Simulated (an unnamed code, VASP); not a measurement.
# IrAu (Au-Ir stack, (111) layers): VASP beside the unnamed code, part 2 of 2

One calculation is typed for both programs; each brings its own data sets. How far apart do they land? Of the first pair: The structure shown is the start of the unnamed-code relaxation below; VASP solves that cell, so the two are compared at the walk's first step.

VASP 6.6.1 and the unnamed code.

So far. Step 3 (VASP: single point, PBE, start cell, pair 1): The run ends at a pressure of 2.05 GPa, with forces up to 1.8 eV/Å. Step 6 (VASP: single point, PBE, relaxed cell, pair 2): The run ends at a pressure of 0.00 GPa, with forces up to 0.0039 eV/Å.

## Step 8: VASP: zone-centre phonons, PBE

Level of this step: PBE; plane waves and PAW (Au, Ir) (VASP).

Second derivatives magnify differences that forces hide, and they need a tight electronic threshold.

Input file INCAR:

```
SYSTEM = IrAu
PREC = Accurate
ENCUT = 500
EDIFF = 1E-08
NELM = 120
ISMEAR = 1
SIGMA = 0.2
LREAL = .FALSE.
ALGO = Normal
GGA = PE
NBANDS = 16
LASPH = .TRUE.
LORBIT = 11
LWAVE = .FALSE.
LCHARG = .FALSE.
ISIF = 2
LDIPOL = .TRUE.
IDIPOL = 3
DIPOL = 0.5 0.5 0.234
LVHAR = .TRUE.
IBRION = 8
GGA_COMPAT = .FALSE.
NELMDL = -8
KPAR = 2
```

Input file POSCAR:

```
IrAu
1.0
    2.6973485435      0.0000028677      0.0000000000
   -1.3486767553      2.3359709276      0.0000000000
    0.0000000000      0.0000000000     28.2340518678
Au Ir
1 1
Direct
    0.0000000000      0.0000000000      0.1896571863
    0.3333333333      0.6666666667      0.2784665552
```

Input file KPOINTS:

```
Automatic mesh
0
Gamma
8 8 1
0 0 0
```

PAW data sets: Au and Ir (PBE family, release 64).

Command:

```bash
> mpirun -np 2 vasp_std
```

Numbers of over 12 decimals in the logs are rounded to 6 here.

Log:

```text
[... set-up lines as in an earlier step ...]
 entering main loop
       N       E                     dE             d eps       ncg     rms          rms(c)
DAV:   1     0.145866070911E+03    0.14587E+03   -0.71555E+03   320   0.923E+02
DAV:   2    -0.629046263957E+00   -0.14650E+03   -0.13365E+03   376   0.226E+02
DAV:   3    -0.109597067377E+02   -0.10331E+02   -0.95188E+01   416   0.594E+01
DAV:   4    -0.111232717688E+02   -0.16357E+00   -0.16343E+00   408   0.901E+00
[...]
DAV:  30    -0.102719720278E+02   -0.58886E-07   -0.11520E-09   264   0.158E-04    0.209E-05
DAV:  31    -0.102719720499E+02   -0.22138E-07   -0.35329E-10   288   0.675E-05    0.134E-05
DAV:  32    -0.102719720580E+02   -0.80320E-08   -0.12927E-10   320   0.483E-05
   1 F= -.10271972E+02 E0= -.10269446E+02  d E =-.757813E-02
 Linear response reoptimize wavefunctions to high precision
DAV:   1    -0.102719720596E+02   -0.16755E-08   -0.83324E-12   344   0.196E-05
DAV:   2    -0.102719720598E+02   -0.13642E-09    0.17995E-12   248   0.617E-06
[...]
RMM:  15    -0.167005306727E+00   -0.32164E-07   -0.10255E-08  1847   0.451E-06    0.418E-06
RMM:  16    -0.167005360577E+00   -0.53851E-07   -0.15477E-09  1734   0.535E-06    0.618E-07
RMM:  17    -0.167005350581E+00    0.99965E-08   -0.62335E-10  1199   0.148E-06    0.202E-07
 first order change of Fermi-energy   0.78839E-04
 force on displaced ion       2 direction 1 :  -0.448  -0.000   0.001
 Linear response progress:
  Degree of freedom:   4/  4
       N       E                     dE             d eps       ncg     rms          rms(c)
RMM:   1    -0.321837910249E+00   -0.32184E+00    0.31271E-02   895   0.438E+00
RMM:   2    -0.287276763061E+00    0.34561E-01   -0.58406E-02   478   0.157E+00    0.111E+00
RMM:   3    -0.400973420258E+00   -0.11370E+00   -0.28364E-01   595   0.298E+00    0.339E+00
RMM:   4    -0.246302886523E+00    0.15467E+00   -0.72289E-02   478   0.189E+00    0.582E-01
[...]
RMM:  23    -0.243690988311E+00   -0.84920E-07    0.63539E-09   521   0.502E-06    0.893E-07
RMM:  24    -0.243691010584E+00   -0.22274E-07    0.18160E-09   478   0.300E-06    0.317E-07
RMM:  25    -0.243691017908E+00   -0.73241E-08   -0.16933E-10   323   0.158E-06    0.129E-07
 first order change of Fermi-energy  -0.84103E+00
 force on displaced ion       2 direction 3 :   0.000  -0.000  -0.526
 Linear response finished
```

OUTCAR, selected parts (step 8):

```text
  Total        0.1422647      0.1422647     -0.1915694     -0.0000000      0.0000000      0.0000000
  in kB        1.2812382      1.2812382     -1.7252768     -0.0000000      0.0000000      0.0000000
  external PRESSURE =       0.2790665 kB  Pullay stress =       0.0000000 kB

 POSITION                                       TOTAL-FORCE (eV/Angst)
 -----------------------------------------------------------------------------------
      0.00000      0.00000      5.35479        -0.000000      0.000000      0.067130
     -0.00000      1.55731      7.86224         0.000000     -0.000000     -0.067130
 -----------------------------------------------------------------------------------
    total drift:                                0.000000      0.000000      0.000434

[... 2 further parts left out ...]
```

Energies printed during the response cycles are not total energies of the cell.

## Step 9: unnamed code: zone-centre phonons, PBE

The same cell, functional, mesh and smearing now go to the unnamed code, which takes its cutoff from its data sets.

The cell is taken from a series of runs on this material, whose earlier steps may have relaxed, scaled, displaced or heated it; both programs get it as it stands.

Input file input.yaml:

```yaml
crystal:
  lattice:
    - [2.6973485435, 2.8677e-06, 0.0]
    - [-1.3486767553, 2.3359709276, 0.0]
    - [0.0, 0.0, 28.2340518678]
  atoms:
    - { symbol: Au, position: [0.0, 0.0, 0.1896571863] }
    - { symbol: Ir, position: [0.3333333333, 0.6666666667, 0.2784665552] }
  periodic: [true, true, false]
kpoints:
  mp_grid: { grid: [8, 8, 1] }
hamiltonian:
  xc: pbe
  pseudopotentials: { kind: paw, paw: { folder: soft_1 } }
scf:
  occupations: { method: methfessel_paxton, width: 0.2 }
output:
  eigenvalues: true
phonons:
  method: dfpt
  qmesh: [2, 2, 1]
  temperatures: { t_max: 1000, t_step: 50 }
  qpath:
    path:
      - [0.0, 0.0, 0.0]
      - [0.5, 0.0, 0.0]
      - [0.33333333, 0.33333333, 0.0]
      - [0.0, 0.0, 0.0]
    npoints: 10
```

Command:

```bash
> dft run input.yaml --threads 4 --pin off --max-ram 20480MiB --backend cpu --events-out ev --progress --plain --runs-dir out
```

Log:

```text
[...]
Crystal: 2 atoms, lattice volume = 177.901 Å³
Basis set: ecut = 420 eV, 3533 PW (Γ), exchange–correlation on 40×40×384 points (8 copies of the dense FFT grid, shifted against one another)
Bands: 22, of which v1, the nominal top of the filled ones, is band 18 counted from 1 (17 counted from 0)
Symmetry: 6 space group operations
k-points: 10 of 64 (time reversal used)
[...]
largest difference from the sums on the solved wave vectors: F 1.97e-2 eV, S 4.82e-5 and C_V 1.78e-5 eV/K
  zero-point energy: 0.029194 eV/cell   skipped modes (ω ≤ 0): 93, of them read as no rigid motion or as one in doubt: 90 (1.291e0 modes/cell left out, lowest -59.08 cm⁻¹)   left out of the sums: 2.16e-1 of the cell's modes: C_V's classical limit lies that fraction below 3 k_B per atom; for a crystal, a wire or a layer, F and S can be off by more, and a phonons.interpolated_qmesh denser along its periods is the remedy for the sampling
[key lines of the parts left out:]
SCF converged after 16 iterations
Free energy (F): -25086.226567 eV
Fermi energy:    -5.707709 eV
```

Wall time 42 s (4 threads of Arm Neoverse V1, shared host); peak memory 0.81 GiB.

## Step 10: Side by side

What differs besides the data sets and the points named for the pairs above, as far as they apply: VASP's run holds the zone centre alone; the data sets hold 36 valence electrons in the unnamed code (on its PAW soft_1 files) and 20 in VASP; the cutoff is 420 eV in the unnamed code and 500 eV in VASP. Total energies have different zeros and are not compared.

Both answers:

```csv
quantity,unnamed code,VASP,difference
frequency 1 of the sorted lists (cm⁻¹),0.0,-35.2,+35.2
```

That frequency is where the two lists differ most. Here are all the zone-centre modes by rising frequency (cm⁻¹; imaginary ones negative). Three are rigid translations and should lie at zero:

```csv
program,modes
unnamed code,"0.0, 0.0, 0.0, 35.5, 35.5, 86.8"
VASP,"-35.2, -0.3, -0.3, 35.1, 35.1, 97.3"
```

Not compared: the zone-centre modes one by one (VASP has an acoustic mode far from zero). Where the cell holds vacuum, a pressure given here is an average over it and none of the material.

## Step 11: What the set-up changes

Further runs change the set-up of one program: the unnamed code's method, potentials or start, or VASP's data sets, cutoff or form of LDA. The table gives that difference for each run.

```
                                          run  frequency 1 of the sorted lists (cm⁻¹)
                                     as above                                      35
VASP with the data sets Au_sv_GW and Ir_sv_GW                                     231
```

## Step 12: Results

```yaml
r_m_s_force_difference_single_point_pbe_start_cell_pair_1: 0.092 % of the r.m.s. force
r_m_s_force_difference_single_point_pbe_relaxed_cell_pair_2: 1.8 meV/Å
difference_in_frequency_1_of_the_sorted_lists_zone_centre_phonons_pbe: 35 cm⁻¹
```

The r.m.s. force difference is 1.8 meV/Å (single point, PBE, relaxed cell, pair 2), within the 12 meV/Å picked in this series as the mark of a large difference. The data sets hold unlike numbers of valence electrons (36 in the unnamed code and 20 in VASP), so part of the differences may come from the potentials. Zone-centre phonons, PBE, VASP with the data sets Au_sv_GW and Ir_sv_GW: the difference in frequency 1 of the sorted lists goes from 35 to 231 cm⁻¹. 3 further pairs of this series are not shown here. Such differences can come from data sets, numerical settings and the points named under the comparisons, not from the functional's error against experiment.

## Going back: the dipole correction in a response run

The input of VASP's phonon run in step 8 combines linear response (IBRION = 8) with the dipole correction (LDIPOL). VASP doesn't warn of that, but in this version the combination can spoil the modes that move atoms along the normal. The modes show it: a free slab can be moved in any direction at no cost, so three of them must be zero, yet only two lie within 10 cm⁻¹ of zero.

The rerun leaves the dipole correction out. Changes to INCAR:

```diff
-LDIPOL = .TRUE.
-IDIPOL = 3
-DIPOL = 0.5 0.5 0.234
-LVHAR = .TRUE.
-KPAR = 2
+KPAR = 4
```

KPAR shares the k points among the ranks. Before and after:

| run | LDIPOL |
| --- | --- |
| first run | on |
| rerun | off |
| finite displacements | on |

The modes in cm⁻¹, with imaginary ones negative and each column sorted, so that a row need not be the same vibration throughout:

| no. | first run | rerun | finite displacements | unnamed code, unchanged |
| --- | --- | --- | --- | --- |
| 1 | -35.2 | -0.3 | -0.3 | 0.0 |
| 2 | -0.3 | -0.3 | -0.3 | 0.0 |
| 3 | -0.3 | 0.0 | 0.0 | 0.0 |
| 4 | 35.1 | 35.1 | 35.1 | 35.5 |
| 5 | 35.1 | 35.1 | 35.1 | 35.5 |
| 6 | 97.3 | 87.3 | 87.3 | 86.8 |

Finite displacements (IBRION = 6) are an independent check, and do work with the dipole correction. Row by row, the rerun and that check differ by at most 0.1 cm⁻¹. Differences are taken before rounding. The first run was on 2 MPI ranks of AMD EPYC 7R43 (Zen 3), shared host. The new runs used another build of VASP 6.6.1, on 4 MPI ranks of AMD EPYC (Zen 4) in a virtual machine, shared host.

The same test was made on these other runs of the study (modes are numbered from the lowest):

| run | quantity | first | rerun |
| --- | --- | --- | --- |
| PBE phonon run, Au_sv_GW + Ir_sv_GW | mode 1 (cm⁻¹) | -231.4 | -0.6 |
|  | mode 6 (cm⁻¹) | 237.4 | 87.0 |

The run with the data sets Au_sv_GW and Ir_sv_GW had the dipole correction on too, so the difference in frequency given for it above doesn't measure what the data sets change. Row by row, its rerun and the unnamed code differ by at most 0.7 cm⁻¹.

Row by row, the first run and the rerun differ most at no. 1 (-35.2 against -0.3 cm⁻¹) and no. 6 (97.3 against 87.3 cm⁻¹). Row by row, the rerun and the unnamed code differ by at most 0.6 cm⁻¹. The new values replace the first ones. Whatever else rests on the first run is still printed as it gave it, and may be off too.

[Lines on the potential files, build, host, timing and source positions are cut from VASP's logs without a mark.]

[Logs are printed without paths, hosts, clocks, repeated set-up lines and the standing remarks that a program may print on its own settings, such as how far it seeks lower states.]

[Hosts, paths, dates, database ids (printed as entryN), source tags and the programs' standing remarks are cut or masked in the printed files.]

[VASP runs that did not converge can be left out without a line of their own.]
